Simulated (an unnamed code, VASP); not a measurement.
# Sb: VASP beside the unnamed code, part 2 of 2

Wanted: the spread between two codes on one cell, functional and k mesh. The cell is taken from a series of runs on this material, whose earlier steps may have relaxed, scaled, displaced or heated it; both programs get it as it stands.

VASP 6.6.1 and the unnamed code.

So far: Starting point; the unnamed code: zone-centre phonons, PBE.

**3. VASP: zone-centre phonons, PBE**

Level of this step: PBE; plane waves and PAW (Sb) (VASP).

The same cell, functional and mesh now go to VASP, with its own data sets.

Lines of VASP's logs that name or quote its potential files are left out.

The input, INCAR:

```
SYSTEM = Sb
PREC = Accurate
ENCUT = 500
EDIFF = 1E-08
NELM = 120
ISMEAR = 0
SIGMA = 0.01
LREAL = .FALSE.
ALGO = Normal
GGA = PE
NBANDS = 11
LORBIT = 11
LWAVE = .FALSE.
LCHARG = .FALSE.
ISIF = 2
LDIPOL = .TRUE.
IDIPOL = 3
DIPOL = 0.5 0.5 0.369
LVHAR = .TRUE.
IBRION = 8
LASPH = .TRUE.
GGA_COMPAT = .FALSE.
EFERMI = MIDGAP
NELMDL = -8
KPAR = 2
```

The input, POSCAR:

```
Sb
1.0
    4.1231052764      0.0000000000      0.0000000000
   -2.0615526382      3.5707139118      0.0000000000
    0.0000000000      0.0000000000     27.0800000000
Sb
2
Direct
    0.3333333334      0.6666666668      0.3994385647
    0.6666666668      0.3333333334      0.3391138725
```

The input, KPOINTS:

```
Automatic mesh
0
Gamma
9 9 1
0 0 0
```

The projector-augmented-wave data sets are Sb (PBE family, release 64).

Run with:

```sh
mpirun -np 2 vasp_std
```

Numbers of over 12 decimals in the logs are rounded to 6 here.

Output:

```text
[banner, memory and clock lines left out]
running    2 mpi-ranks, on    1 nodes
 distrk:  each k-point on    1 cores,    2 groups
 distr:  one band on    1 cores,    1 groups

 POSCAR found type information on POSCAR Sb
 POSCAR found :  1 types and       2 ions
 LDA part: xc-table for (Slater+PW92), standard interpolation
 POSCAR, INCAR and KPOINTS ok, starting setup
 FFT: planning ... GRIDC
 FFT: planning ... GRID_SOFT
 FFT: planning ... GRID
 WAVECAR not read
 entering main loop
       N       E                     dE             d eps       ncg     rms          rms(c)
DAV:   1     0.572617753601E+02    0.57262E+02   -0.24403E+03   264   0.537E+02
DAV:   2    -0.310332291407E+01   -0.60365E+02   -0.55465E+02   394   0.855E+01
DAV:   3    -0.810006404668E+01   -0.49967E+01   -0.49858E+01   417   0.335E+01
DAV:   4    -0.814705810065E+01   -0.46994E-01   -0.46973E-01   336   0.407E+00
DAV:   5    -0.814850935528E+01   -0.14513E-02   -0.14512E-02   362   0.823E-01
DAV:   6    -0.814857493842E+01   -0.65583E-04   -0.65583E-04   347   0.136E-01
DAV:   7    -0.814857769771E+01   -0.27593E-05   -0.27592E-05   389   0.238E-02
DAV:   8    -0.814857777247E+01   -0.74755E-07   -0.74750E-07   363   0.297E-03    0.293E+00
DAV:   9    -0.812230435459E+01    0.26273E-01   -0.12991E-02   294   0.591E-01    0.182E+00
DAV:  10    -0.810459526488E+01    0.17709E-01   -0.34354E-02   309   0.956E-01    0.101E-01
DAV:  11    -0.810455068503E+01    0.44580E-04   -0.17571E-03   333   0.222E-01    0.400E-02
DAV:  12    -0.810437630312E+01    0.17438E-03   -0.29367E-04   353   0.873E-02    0.205E-02
DAV:  13    -0.810436447679E+01    0.11826E-04   -0.48408E-05   312   0.317E-02    0.119E-02
DAV:  14    -0.810438505321E+01   -0.20576E-04   -0.33757E-05   299   0.208E-02    0.638E-03
[...]
DAV:  18    -0.810459866284E+01   -0.22343E-04   -0.11378E-06   345   0.291E-03    0.572E-04
DAV:  19    -0.810460658195E+01   -0.79191E-05   -0.27100E-07   367   0.140E-03    0.445E-04
DAV:  20    -0.810461146058E+01   -0.48786E-05   -0.12337E-07   292   0.843E-04    0.217E-04
DAV:  21    -0.810461335017E+01   -0.18896E-05   -0.41016E-08   312   0.494E-04    0.859E-05
DAV:  22    -0.810461418413E+01   -0.83396E-06   -0.20019E-08   343   0.292E-04    0.481E-05
DAV:  23    -0.810461426992E+01   -0.85790E-07   -0.31068E-10   358   0.754E-05    0.153E-05
DAV:  24    -0.810461432193E+01   -0.52010E-07    0.89635E-11   309   0.548E-05    0.685E-06
DAV:  25    -0.810461432609E+01   -0.41623E-08    0.81500E-10   230   0.120E-05
   1 F= -.81046143E+01 E0= -.81046143E+01  d E =0.000000E+00
 Linear response reoptimize wavefunctions to high precision
DAV:   1    -0.810461432819E+01   -0.21023E-08    0.80385E-10   284   0.771E-06
DAV:   2    -0.810461432819E+01    0.47748E-11    0.82909E-10   216   0.144E-06
 Linear response DOF=           2
 Linear response progress:
  Degree of freedom:   1/  2
       N       E                     dE             d eps       ncg     rms          rms(c)
RMM:   1    -0.237051483123E-01   -0.23705E-01    0.22005E-02  1919   0.112E+00
RMM:   2    -0.232075664646E-01    0.49758E-03   -0.19816E-03  1452   0.240E-01    0.475E-02
RMM:   3    -0.231530576001E-01    0.54509E-04   -0.98386E-05  1422   0.536E-02    0.267E-02
RMM:   4    -0.231215469855E-01    0.31511E-04   -0.18367E-05  1529   0.228E-02    0.466E-03
RMM:   5    -0.231161373473E-01    0.54096E-05    0.15215E-06  1573   0.687E-03    0.162E-03
RMM:   6    -0.231127270184E-01    0.34103E-05    0.15124E-06  1617   0.214E-03    0.376E-04
RMM:   7    -0.231121252722E-01    0.60175E-06    0.46810E-07  1683   0.644E-04    0.165E-04
RMM:   8    -0.231117888773E-01    0.33639E-06    0.65759E-09  1649   0.269E-04    0.235E-05
RMM:   9    -0.231118046784E-01   -0.15801E-07    0.10159E-08  1735   0.813E-05    0.123E-05
RMM:  10    -0.231118462640E-01   -0.41586E-07    0.13359E-08  1655   0.393E-05    0.284E-06
RMM:  11    -0.231118470886E-01   -0.82456E-09    0.10938E-08  1751   0.133E-05    0.106E-06
 first order change of Fermi-energy  -0.96181E+00
 force on displaced ion       1 direction 1 :  -5.804  -0.003  -0.000
 Linear response progress:
  Degree of freedom:   2/  2
       N       E                     dE             d eps       ncg     rms          rms(c)
RMM:   1    -0.400740502235E-01   -0.40074E-01    0.11833E-02   541   0.104E+00
RMM:   2    -0.392770680288E-01    0.79698E-03   -0.15250E-03   486   0.232E-01    0.125E-01
RMM:   3    -0.374803990346E-01    0.17967E-02   -0.30110E-03   489   0.175E-01    0.737E-02
RMM:   4    -0.371640308436E-01    0.31637E-03   -0.16528E-04   467   0.591E-02    0.370E-02
RMM:   5    -0.370785999672E-01    0.85431E-04   -0.15808E-04   490   0.538E-02    0.112E-02
RMM:   6    -0.371222703860E-01   -0.43670E-04   -0.40144E-06   499   0.112E-02    0.962E-03
RMM:   7    -0.372442907526E-01   -0.12202E-03   -0.81067E-06   504   0.122E-02    0.477E-03
RMM:   8    -0.372308973143E-01    0.13393E-04   -0.26986E-07   495   0.272E-03    0.196E-03
RMM:   9    -0.372679394735E-01   -0.37042E-04   -0.28915E-06   492   0.473E-03    0.682E-04
RMM:  10    -0.372725313294E-01   -0.45919E-05   -0.19562E-07   509   0.121E-03    0.479E-04
RMM:  11    -0.372748742138E-01   -0.23429E-05   -0.86771E-07   495   0.207E-03    0.397E-04
RMM:  12    -0.372742814096E-01    0.59280E-06   -0.47282E-08   513   0.507E-04    0.251E-04
RMM:  13    -0.372719816103E-01    0.22998E-05   -0.19391E-07   529   0.792E-04    0.160E-04
RMM:  14    -0.372714126444E-01    0.56897E-06   -0.14285E-08   518   0.214E-04    0.162E-04
RMM:  15    -0.372702325742E-01    0.11801E-05   -0.32975E-08   525   0.310E-04    0.679E-05
RMM:  16    -0.372702697592E-01   -0.37185E-07   -0.11399E-09   498   0.617E-05    0.250E-05
RMM:  17    -0.372703513204E-01   -0.81561E-07   -0.14642E-09   510   0.752E-05    0.913E-06
RMM:  18    -0.372705835105E-01   -0.23219E-06    0.23020E-10   510   0.297E-05    0.380E-06
RMM:  19    -0.372707575608E-01   -0.17405E-06    0.80383E-10   521   0.199E-05    0.842E-06
RMM:  20    -0.372709760662E-01   -0.21851E-06    0.24149E-09   507   0.116E-05    0.181E-06
RMM:  21    -0.372710383410E-01   -0.62275E-07    0.43974E-09   466   0.391E-06    0.214E-06
RMM:  22    -0.372710944291E-01   -0.56088E-07    0.25134E-09   449   0.366E-06    0.492E-07
RMM:  23    -0.372711105703E-01   -0.16141E-07    0.28583E-09   375   0.150E-06    0.532E-07
RMM:  24    -0.372711115156E-01   -0.94526E-09    0.74395E-10   374   0.155E-06    0.120E-07
 first order change of Fermi-energy   0.21717E+01
 force on displaced ion       1 direction 3 :  -0.000  -0.000  -9.125
 Linear response finished
```

From OUTCAR (step 3):

```text
ion  position               nearest neighbor table
   1  0.333  0.667  0.399-   2 2.89   2 2.89   2 2.89
   2  0.667  0.333  0.339-   1 2.89   1 2.89   1 2.89

  LATTYP: Found a hexagonal cell.
 ALAT       =     4.1231052764
 C/A-ratio  =     6.5678652823

 Subroutine GETGRP returns: Found 12 space group operations
 (whereof  6 operations were pure point group operations)

The static configuration has the point symmetry C_3v.
 The point group associated with its full space group is D_3d.

 Found     12 irreducible k-points:

   k-points           NKPTS =     12   k-points in BZ     NKDIM =     12   number of bands    NBANDS=     11

   dimension x,y,z NGX =    30 NGY =   30 NGZ =  200
   dimension x,y,z NGXF=    60 NGYF=   60 NGZF=  400

   ENCUT  =  500.0 eV  36.75 Ry    6.06 a.u.   7.52  7.52 49.37*2*pi/ulx,y,z

   NELECT =      10.0000    total number of electrons

 k-points in reciprocal lattice and weights: Automatic mesh
   0.00000000  0.00000000  0.00000000       0.012
   0.11111111  0.00000000  0.00000000       0.074
   0.22222222  0.00000000  0.00000000       0.074
   0.33333333  0.00000000  0.00000000       0.074
   0.44444444  0.00000000  0.00000000       0.074
   0.11111111  0.11111111  0.00000000       0.074
   0.22222222  0.11111111  0.00000000       0.148
   0.33333333  0.11111111  0.00000000       0.148
   0.44444444  0.11111111  0.00000000       0.074
   0.22222222  0.22222222  0.00000000       0.074
   0.33333333  0.22222222  0.00000000       0.148
   0.33333333  0.33333333  0.00000000       0.025

 dipolmoment           0.000000      0.000000      0.000000 electrons x Angstroem

 average (electrostatic) potential at core
       1 -95.3841       2 -95.3841

  Total        0.0325987      0.0325987      0.1326489      0.0000000      0.0000000      0.0000000
  in kB        0.1310034      0.1310034      0.5330724      0.0000000      0.0000000      0.0000000
  external PRESSURE =       0.2650264 kB  Pullay stress =       0.0000000 kB

  energy-cutoff  :      500.00
  volume of cell :      398.68
      direct lattice vectors                 reciprocal lattice vectors
     4.123105276  0.000000000  0.000000000     0.242535646  0.140028020  0.000000000
    -2.061552638  3.570713912  0.000000000     0.000000000  0.280056041  0.000000000
     0.000000000  0.000000000 27.080000000     0.000000000  0.000000000  0.036927622

 POSITION                                       TOTAL-FORCE (eV/Angst)
 -----------------------------------------------------------------------------------
      0.00000      2.38048     10.81680        -0.000000     -0.000000      0.082395
      2.06155      1.19024      9.18320         0.000000      0.000000     -0.082395
 -----------------------------------------------------------------------------------
    total drift:                               -0.000000     -0.000000      0.000002

 Eigenvectors and eigenvalues of the dynamical matrix
 ----------------------------------------------------

   1 f  =    6.052754 THz    38.030578 2PiTHz  201.898156 cm-1    25.032170 meV
             X         Y         Z           dx          dy          dz
      0.000000  2.380476 10.816796     0.000000   -0.000000    0.707107
      2.061553  1.190238  9.183204     0.000000    0.000000   -0.707107

   2 f  =    4.827024 THz    30.329085 2PiTHz  161.012182 cm-1    19.962957 meV
             X         Y         Z           dx          dy          dz
      0.000000  2.380476 10.816796     0.707107   -0.000000   -0.000000
      2.061553  1.190238  9.183204    -0.707107   -0.000000    0.000000

   3 f  =    4.827024 THz    30.329085 2PiTHz  161.012182 cm-1    19.962957 meV
             X         Y         Z           dx          dy          dz
      0.000000  2.380476 10.816796    -0.000000   -0.707107   -0.000000
      2.061553  1.190238  9.183204    -0.000000    0.707107    0.000000

   4 f  =    0.000000 THz     0.000000 2PiTHz    0.000002 cm-1     0.000000 meV
             X         Y         Z           dx          dy          dz
      0.000000  2.380476 10.816796     0.178608    0.275860   -0.626099
      2.061553  1.190238  9.183204     0.178608    0.275860   -0.626099

   5 f/i=    0.000000 THz     0.000000 2PiTHz    0.000001 cm-1     0.000000 meV
             X         Y         Z           dx          dy          dz
      0.000000  2.380476 10.816796     0.407886    0.476583    0.326341
      2.061553  1.190238  9.183204     0.407886    0.476583    0.326341

   6 f/i=    0.000000 THz     0.000001 2PiTHz    0.000004 cm-1     0.000000 meV
             X         Y         Z           dx          dy          dz
      0.000000  2.380476 10.816796     0.549298   -0.443588   -0.038747
      2.061553  1.190238  9.183204     0.549298   -0.443588   -0.038747

 ELASTIC MODULI CONTR FROM IONIC RELAXATION (kBar)
 Direction    XX          YY          ZZ          XY          YZ          ZX
 --------------------------------------------------------------------------------
 XX         -29.1780    -10.6331    -43.4546      0.0000    -22.6583      0.0000
 YY         -10.6331    -29.1780    -43.4546      0.0000     22.6583      0.0000
 ZZ         -43.4546    -43.4546    -94.8630      0.0000     -0.0000      0.0000
 XY           0.0000      0.0000      0.0000     -9.2724      0.0000    -23.3388
 YZ         -22.6583     22.6583     -0.0000      0.0000    -55.3684      0.0000
 ZX           0.0000      0.0000      0.0000    -23.3388      0.0000    -58.7437
 --------------------------------------------------------------------------------

 vacuum level on the upper side and lower side of the slab         1.733         1.733
```

The gap is read on the k-mesh alone, so it is an upper bound where the band edges lie off the mesh. Energies printed during the response cycles are not total energies of the cell.

**4. Differences**

Known differences besides the potentials themselves: fixed occupations in the unnamed code, narrow Gaussian smearing in VASP; the unnamed code cuts the interaction across the vacuum, VASP repeats the sheet with a dipole correction (LDIPOL); VASP's run holds the zone centre alone; the data sets hold 30 valence electrons in the unnamed code (on its default PAW (the set named soft_2) files) and 10 in VASP; the cutoff is 420 eV in the unnamed code and 500 eV in VASP. Total energies have different zeros and are not compared.

The two programs side by side:

```tsv
quantity	unnamed code	VASP	difference
optical mode 1 to 2 (cm⁻¹)	159.0	161.0	-1.27 %
optical mode 3 (cm⁻¹)	198.4	201.9	-1.73 %
```

Modes are paired by rising frequency, not by their patterns, so a pair may set unlike modes beside each other; they are those without the splitting of longitudinal modes. Where the cell holds vacuum, a pressure given here is an average over it and none of the material.

**5. What came out**

* r.m.s. difference of the optical zone-centre modes, each program's sorted by frequency (zone-centre phonons, PBE): 2.6 cm⁻¹
* difference in optical mode 3 (zone-centre phonons, PBE): -1.7 %

**Reading.** The r.m.s. difference of the optical zone-centre modes, each program's sorted by frequency is 2.6 cm⁻¹ (zone-centre phonons, PBE). The data sets hold unlike numbers of valence electrons (30 in the unnamed code and 10 in VASP), so part of the differences may come from the potentials. Among the rows given in per cent, the largest difference of the zone-centre phonons, PBE pair is in optical mode 3, -1.7 %. Such differences can come from data sets, numerical settings and the points named under the comparisons, not from the functional's error against experiment.

**Rerun: the dipole correction in a response run**

The input of VASP's phonon run in step 3 combines linear response (IBRION = 8) with the dipole correction (LDIPOL). VASP doesn't warn of that, but in this version the combination can spoil the modes that move atoms along the normal.

The rerun leaves the dipole correction out. Changes to INCAR:

```diff
-LDIPOL = .TRUE.
-IDIPOL = 3
-DIPOL = 0.5 0.5 0.369
-LVHAR = .TRUE.
```

The runs of the test:

| run | LDIPOL |
| --- | --- |
| first run | on |
| rerun | off |
| finite displacements | on |

The modes in cm⁻¹, with imaginary ones negative and each column sorted, so that a row need not be the same vibration throughout:

| no. | first run | rerun | finite displacements | unnamed code, unchanged |
| --- | --- | --- | --- | --- |
| 1 | 0.0 | 0.0 | 0.0 | 0.0 |
| 2 | 0.0 | 0.0 | 0.0 | 0.0 |
| 3 | 0.0 | 0.0 | 0.0 | 0.0 |
| 4 | 161.0 | 161.0 | 160.8 | 159.0 |
| 5 | 161.0 | 161.0 | 160.8 | 159.0 |
| 6 | 201.9 | 201.8 | 201.8 | 198.4 |

Finite displacements (IBRION = 6) are an independent check, and do work with the dipole correction. Row by row, the rerun and that check differ by at most 0.3 cm⁻¹. Differences are taken before rounding. The first run was on 2 MPI ranks of AMD EPYC 7R43 (Zen 3), shared host. The new runs used another build of VASP 6.6.1, on 2 MPI ranks of AMD EPYC (Zen 4) in a virtual machine, shared host.

Row by row, the first run and the rerun differ by at most 0.2 cm⁻¹. Row by row, the rerun and the unnamed code differ by at most 3.4 cm⁻¹. The other numbers above are still those of the first settings.

[Lines on the potential files, build, host, timing and source positions are cut from VASP's logs without a mark.]

[Logs are printed without paths, hosts, clocks, repeated set-up lines and the standing remarks that a program may print on its own settings, such as how far it seeks lower states.]

[Hosts, paths, dates, database ids (printed as entryN), source tags and the programs' standing remarks are cut or masked in the printed files.]

[VASP runs that did not converge can be left out without a line of their own.]
